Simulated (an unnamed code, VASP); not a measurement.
# GeF: VASP beside the unnamed code, part 2 of 2

Aim: how closely do two programs agree when they are given the same cell, functional and k mesh? Of the first pair: The structure shown is the end of the unnamed-code relaxation below.

VASP 6.6.1 and the unnamed code.

So far. Step 3 (VASP: single point, PBE, relaxed cell, pair 1): The run ends at a pressure of 0.00 GPa, with forces up to 0.091 eV/Å.

## 5. The unnamed code: relaxation, PBE

Level of this step: the unnamed code beside VASP: Kohn-Sham DFT, plane waves, PBE (unnamed code).

The two programs are compared at the cell with which this relaxation starts, whose forces are those of its first step.

The structure compared here is the start of the unnamed-code relaxation; VASP solves that cell, so the two are compared at the walk's first step.

File input.yaml:

```yaml
crystal:
  lattice:
    - [4.00222, 0.0, 0.0]
    - [-2.00111, 3.46603, 0.0]
    - [0.0, 0.0, 17.37695]
  atoms:
    - { symbol: F, position: [0.0, 0.0, 0.374059] }
    - { symbol: F, position: [0.333333, 0.666667, 0.625941] }
    - { symbol: Ge, position: [0.0, 0.0, 0.476493] }
    - { symbol: Ge, position: [0.333333, 0.666667, 0.523507] }
  periodic: [true, true, false]
kpoints:
  mp_grid: { grid: [9, 9, 1] }
hamiltonian:
  xc: pbe
scf:
  occupations: { method: gaussian, width: 0.02 }
output:
  forces: true
  stress: true
  eigenvalues: true
  write_density: true
  write_potential: true
  elf: true
  volumetric_format: npy
relax:
  adjacent_minimum: "off"
  f_tol: 0.005
  max_steps: 80
  cell: { stress_2d_tol: 0.02 }
```

The run is started by

```sh
dft run input.yaml --threads 8 --pin off --max-ram 14336MiB --backend cpu --events-out ev --progress --plain --runs-dir out
```

Some long numbers in the logs are rounded to 6 decimals here.

What it wrote:

```text
[...]
cell:  # Å, volume = 519.0521 Å³
    - [4.290805, 0, 0]
    - [-2.145402, 3.715946, 0]
    - [0, 0, 32.5538818398]
  atoms:
    - { symbol: F, position: [-3.004565435028636e-17, -3.238151370816028e-17, 0.203549] }
    - { symbol: F, position: [0.333333, 0.666667, 0.330241] }
    - { symbol: Ge, position: [-3.02016084577873e-17, -3.238151370816028e-17, 0.257968] }
    - { symbol: Ge, position: [0.333333, 0.666667, 0.275822] }
[key lines of the parts left out:]
SCF converged after 7 iterations
Free energy (F): -10206.601591 eV
Fermi energy:    -7.057705 eV
P = ½ c Tr σ = 0.0030 N/m
```

Elapsed: 27 s, on 8 threads of Arm Neoverse V1, shared host; peak memory 1.2 GiB.

## 6. VASP: single point, PBE, start cell, pair 2

The same cell, functional, mesh and smearing now go to VASP, with its own data sets.

File INCAR:

```
SYSTEM = GeF
PREC = Accurate
ENCUT = 520
EDIFF = 1E-06
NELM = 120
ISMEAR = 0
SIGMA = 0.02
LREAL = .FALSE.
ALGO = Normal
GGA = PE
NBANDS = 27
LORBIT = 11
LWAVE = .FALSE.
LCHARG = .FALSE.
ISIF = 2
LDIPOL = .TRUE.
IDIPOL = 3
DIPOL = 0.5 0.5 0.267
LVHAR = .TRUE.
LASPH = .TRUE.
GGA_COMPAT = .FALSE.
NELMDL = -8
KPAR = 2
```

File POSCAR:

```
GeF
1.0
    4.0022230000      0.0000000000      0.0000000000
   -2.0011120000      3.4660270000      0.0000000000
    0.0000000000      0.0000000000     32.5538820000
F Ge
2 2
Direct
    0.0000000000      0.0000000000      0.1996691209
    0.3333334647      0.6666667628      0.3341212885
    0.0000000000      0.0000000000      0.2543473924
    0.3333334647      0.6666667628      0.2794430170
```

File KPOINTS:

```
Automatic mesh
0
Gamma
9 9 1
0 0 0
```

Potentials, in the order of the species: F and Ge_d (PBE family, release 64).

The run is started by

```sh
mpirun -np 2 vasp_std
```

What it wrote:

```text
[... set-up lines as in an earlier step ...]
 entering main loop
       N       E                     dE             d eps       ncg     rms          rms(c)
DAV:   1     0.371966275032E+03    0.37197E+03   -0.19696E+04   792   0.158E+03
DAV:   2     0.559197718665E+02   -0.31605E+03   -0.30829E+03   865   0.337E+02
DAV:   3    -0.164203211997E+02   -0.72340E+02   -0.71794E+02   821   0.172E+02
DAV:   4    -0.193049764813E+02   -0.28847E+01   -0.28765E+01   783   0.436E+01
[...]
DAV:  23    -0.178347071028E+02   -0.45714E-05   -0.80564E-08   491   0.289E-03    0.218E-04
DAV:  24    -0.178347096342E+02   -0.25315E-05   -0.46625E-08   502   0.132E-03    0.731E-05
DAV:  25    -0.178347100741E+02   -0.43986E-06   -0.83231E-09   430   0.709E-04
   1 F= -.17834710E+02 E0= -.17834710E+02  d E =-.339887E-29
```

OUTCAR, selected parts (step 6):

```text
  Total        2.4246126      2.4246129     -2.1742266     -0.0000003     -0.0000000     -0.0000000
  in kB        8.6023465      8.6023476     -7.7139955     -0.0000012     -0.0000000     -0.0000000
  external PRESSURE =       3.1635662 kB  Pullay stress =       0.0000000 kB

 POSITION                                       TOTAL-FORCE (eV/Angst)
 -----------------------------------------------------------------------------------
      0.00000      0.00000      6.50001         0.000000     -0.000000      0.402609
      0.00000      2.31068     10.87694        -0.000000     -0.000000     -0.402609
      0.00000      0.00000      8.27999        -0.000000     -0.000000      0.381966
      0.00000      2.31068      9.09696         0.000000      0.000000     -0.381966
 -----------------------------------------------------------------------------------
    total drift:                               -0.000870     -0.000869      0.000017

  FREE ENERGIE OF THE ION-ELECTRON SYSTEM (eV)
  ---------------------------------------------------
  free  energy   TOTEN  =       -17.8347100741 eV

  energy  without entropy=      -17.8347100741  energy(sigma->0) =      -17.83471007

[... 1 part as in an earlier step ...]

[... 2 further parts left out ...]
[key lines of the parts left out:]
E-fermi :  -5.2225
```

The gap is read on the k-mesh alone, so it is an upper bound where the band edges lie off the mesh.

## 7. Differences

What differs besides the data sets and the points named for the pairs above, as far as they apply: the unnamed code takes its cutoff from its data sets, VASP runs at 520 eV. Total energies have different zeros and are not compared.

Forces (eV/Å; atoms numbered as in POSCAR):

```csv
atom,"unnamed code x, y, z","VASP x, y, z"
F1,"0.000, 0.000, 0.496","0.000, 0.000, 0.403"
F2,"0.000, 0.000, -0.496","0.000, 0.000, -0.403"
Ge3,"0.000, 0.000, 0.285","0.000, 0.000, 0.382"
Ge4,"0.000, 0.000, -0.285","0.000, 0.000, -0.382"
```

The forces differ by 55 meV/Å r.m.s., which is 24.2 % of the r.m.s. force of 0.227 eV/Å (both taken over all components). Where the cell holds vacuum, a pressure given here is an average over it and none of the material.

## 8. The unnamed code: relaxation, PBE

This run makes the geometry at which the two programs are then compared.

The structure compared here is the end of the unnamed-code relaxation.

This is the run of step 5 again, met here at its other cell.

## 9. VASP: single point, PBE, relaxed cell, pair 3

The same cell, functional, mesh and smearing now go to VASP, with its own data sets.

INCAR is that of step 6.

File POSCAR:

```
GeF
1.0
    4.2908048875      0.0000000000      0.0000000000
   -2.1454024437      3.7159460353      0.0000000000
    0.0000000000      0.0000000000     32.5538818398
F Ge
2 2
Direct
    0.0000000000      0.0000000000      0.2035490589
    0.3333333333      0.6666666667      0.3302413531
    0.0000000000      0.0000000000      0.2579683003
    0.3333333333      0.6666666667      0.2758221118
```

KPOINTS is that of step 6.

The run is started by

```sh
mpirun -np 2 vasp_std
```

What it wrote:

```text
[... set-up lines as in an earlier step ...]
 entering main loop
       N       E                     dE             d eps       ncg     rms          rms(c)
DAV:   1     0.354778311987E+03    0.35478E+03   -0.19459E+04   808   0.149E+03
DAV:   2     0.496503101831E+02   -0.30513E+03   -0.29799E+03   913   0.318E+02
DAV:   3    -0.167198907595E+02   -0.66370E+02   -0.65809E+02   755   0.165E+02
DAV:   4    -0.197123736616E+02   -0.29925E+01   -0.29816E+01   829   0.440E+01
[...]
DAV:  24    -0.180854617557E+02   -0.28112E-05   -0.62675E-08   504   0.187E-03    0.188E-04
DAV:  25    -0.180854636233E+02   -0.18676E-05   -0.34492E-08   515   0.182E-03    0.154E-04
DAV:  26    -0.180854636951E+02   -0.71775E-07   -0.51591E-09   402   0.959E-04
   1 F= -.18085464E+02 E0= -.18085324E+02  d E =-.278612E-03
```

Parts of OUTCAR (step 9):

```text
  Total       -0.0860518     -0.0860518      0.2132915     -0.0000000      0.0000000     -0.0000000
  in kB       -0.2656192     -0.2656192      0.6583747     -0.0000000      0.0000000     -0.0000000
  external PRESSURE =       0.0423788 kB  Pullay stress =       0.0000000 kB

 POSITION                                       TOTAL-FORCE (eV/Angst)
 -----------------------------------------------------------------------------------
      0.00000      0.00000      6.62631         0.000000      0.000000     -0.089962
     -0.00000      2.47730     10.75064        -0.000000      0.000000      0.089962
      0.00000      0.00000      8.39787         0.000000     -0.000000      0.090678
     -0.00000      2.47730      8.97908        -0.000000      0.000000     -0.090678
 -----------------------------------------------------------------------------------
    total drift:                                0.000002     -0.000001     -0.000205

  FREE ENERGIE OF THE ION-ELECTRON SYSTEM (eV)
  ---------------------------------------------------
  free  energy   TOTEN  =       -18.0854636951 eV

  energy  without entropy=      -18.0851850829  energy(sigma->0) =      -18.08532439

[... 2 parts as in an earlier step ...]

[... 1 further part left out ...]
[key lines of the parts left out:]
E-fermi :  -5.7749
```

The run ends at a pressure of 0.00 GPa, with forces up to 0.091 eV/Å.

## 10. Comparison

Forces (eV/Å; atoms numbered as in POSCAR):

```csv
atom,"unnamed code x, y, z","VASP x, y, z"
F1,"0.000, 0.000, 0.001","0.000, 0.000, -0.090"
F2,"0.000, 0.000, -0.001","0.000, 0.000, 0.090"
Ge3,"0.000, 0.000, -0.001","0.000, 0.000, 0.091"
Ge4,"0.000, 0.000, 0.001","0.000, 0.000, -0.091"
```

The forces differ by 53 meV/Å r.m.s., where the r.m.s. force is 0.000 eV/Å in the unnamed code and 0.052 eV/Å in VASP: the atoms lie near their places of rest in the unnamed code, so a percentage would say little (all taken over all components). Where the cell holds vacuum, a pressure given here is an average over it and none of the material.

## 11. Results

| Quantity | Value |
| --- | --- |
| r.m.s. force difference (single point, PBE, relaxed cell, pair 1) | 53 meV/Å |
| r.m.s. force difference (single point, PBE, start cell, pair 2) | 24 % of the r.m.s. force |
| r.m.s. force difference (single point, PBE, relaxed cell, pair 3) | 53 meV/Å |

In words: The r.m.s. force difference is 24 % of the r.m.s. force (single point, PBE, start cell, pair 2), beyond the 3 % picked in this series as the mark of a large difference. What causes the difference of the single point, PBE, relaxed cell, pair 1 pair stays open here. What causes the difference of the single point, PBE, start cell, pair 2 pair stays open here. What causes the difference of the single point, PBE, relaxed cell, pair 3 pair stays open here. Pairs 1 and 3 hold one cell, so they aren't independent. 1 further pair of this series is not shown here. Such differences can come from data sets, numerical settings and the points named under the comparisons, not from the functional's error against experiment.

[Lines on the potential files, build, host, timing and source positions are cut from VASP's logs without a mark.]

[Logs are printed without paths, hosts, clocks, repeated set-up lines and the standing remarks that a program may print on its own settings, such as how far it seeks lower states.]

[Hosts, paths, dates, database ids (printed as entryN), source tags and the programs' standing remarks are cut or masked in the printed files.]

[VASP runs that did not converge can be left out without a line of their own.]
